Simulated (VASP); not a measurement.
Runs of VASP 6.6.1 on Al2Si. The structure is that of space group P4/mmm (No. 123), or close to it. The cells are those of the table. 

| task | cell | k mesh | cutoff (eV) | gap on the mesh (eV) | pressure (GPa) | relaxed volume (Å³/atom) | largest force (eV/Å) |
| --- | --- | --- | --- | --- | --- | --- | --- |
| relaxation of cell and atoms | relaxed from a = 2.994, b = 2.994, c = 8.919 Å, 6 atoms | 6 × 6 × 2 | 600 | - | 0.0 | 16.15 | 0.01 |
| relaxation of cell and atoms | relaxed from a = 2.851, b = 2.851, c = 11.621 Å, 6 atoms | 6 × 6 × 2 | 600 | - | 0.0 | 15.67 | 0.01 |
| single point | a = 2.936, b = 2.936, c = 11.014 Å, 6 atoms | 12 × 12 × 4 | 520 | none | -0.1 | - | - |
| single point | a = 2.825, b = 2.825, c = 11.808 Å, 6 atoms | 14 × 14 × 4 | 520 | none | 0.0 | - | - |
| single point | a = 3.140, b = 3.140, c = 9.838 Å, 6 atoms | 6 × 6 × 2 | 520 | none | -0.1 | - | - |
| single point | a = 2.851, b = 2.851, c = 11.621 Å, 6 atoms | 6 × 6 × 2 | 520 | none | (a) | - | (b) |
| single point | a = 2.994, b = 2.994, c = 8.919 Å, 6 atoms | 6 × 6 × 2 | 520 | none | 22.3 | - | 0.30 |
| single point | a = 2.864, b = 2.864, c = 11.468 Å, 6 atoms | 6 × 6 × 2 | 520 | none | -0.1 | - | 0.03 |

Alike in all rows: level PBE; potentials or basis VASP PAW PBE potentials, release 64 (Al, Si); no spin polarisation; smearing gaussian 0.1 eV.

**Question.** Fill in the values left out.

**Answer.** (a) -0.4; (b) 0.14.

Caveats: some runs use coarse meshes; the bands computed are all filled at some k points, so no gap is given (some runs); the volume moved by over 15 % at a fixed basis, so the end points are rough (some runs).

A gap of «none» marks levels without a gap at the run's occupations.

Wall times with 6 atoms in the input: PBE single point (6 runs), 11 to 80 s each; PBE cell relaxation (2 runs), 59 to 88 s each. They ran on one MPI rank of Intel Xeon Platinum 8559C (Emerald Rapids). Launch command: `mpirun -np 1 vasp_std > vasp.out`. Each time covers all that its run computed. The hosts were shared with other jobs.

Checking the settings:

There is a warning in the output of one of the VASP runs behind these results (Al2Si, PBE, 6×6×2 mesh):

```
Your highest band is occupied at some k-points! Unless you are
performing a calculation for an insulator or semiconductor, without
unoccupied bands, you have included TOO FEW BANDS!! Please increase
the parameter NBANDS in file INCAR to ensure that the highest band
is unoccupied at all k-points. It is always recommended to include
a few unoccupied bands to accelerate the convergence of
molecular-dynamics runs (even for insulators or semiconductors),
since the presence of unoccupied bands improves wavefunction
prediction and helps to suppress 'band-crossings'.
```

With 14 bands the highest one wasn't always empty. A run without an empty band can't tell whether further states should be occupied, and if they should, its results are off.

The run was repeated with this line in the INCAR, all else as before:

```
NBANDS = 20
```

The warning no longer appears.

|  | first run | second run |
| --- | --- | --- |
| energy per atom, σ → 0 (eV) | -4.1312 | -4.1388 |
| relaxed volume per atom (Å³) | 16.15 | 16.16 |

With the change the energy per atom falls by 0.0076 eV. As far as this setting goes, the second run's values are the better ones. But the second run ends far from its input cell, whose plane waves it kept, so it should be relaxed again from there. The other settings and the input cell are as before, and weren't tested.

Both runs used VASP 6.6.1, the later one in a build with local bug fixes that don't change this comparison. The second took 100 s on one core of an Intel Xeon 6975P-C, on a shared host.
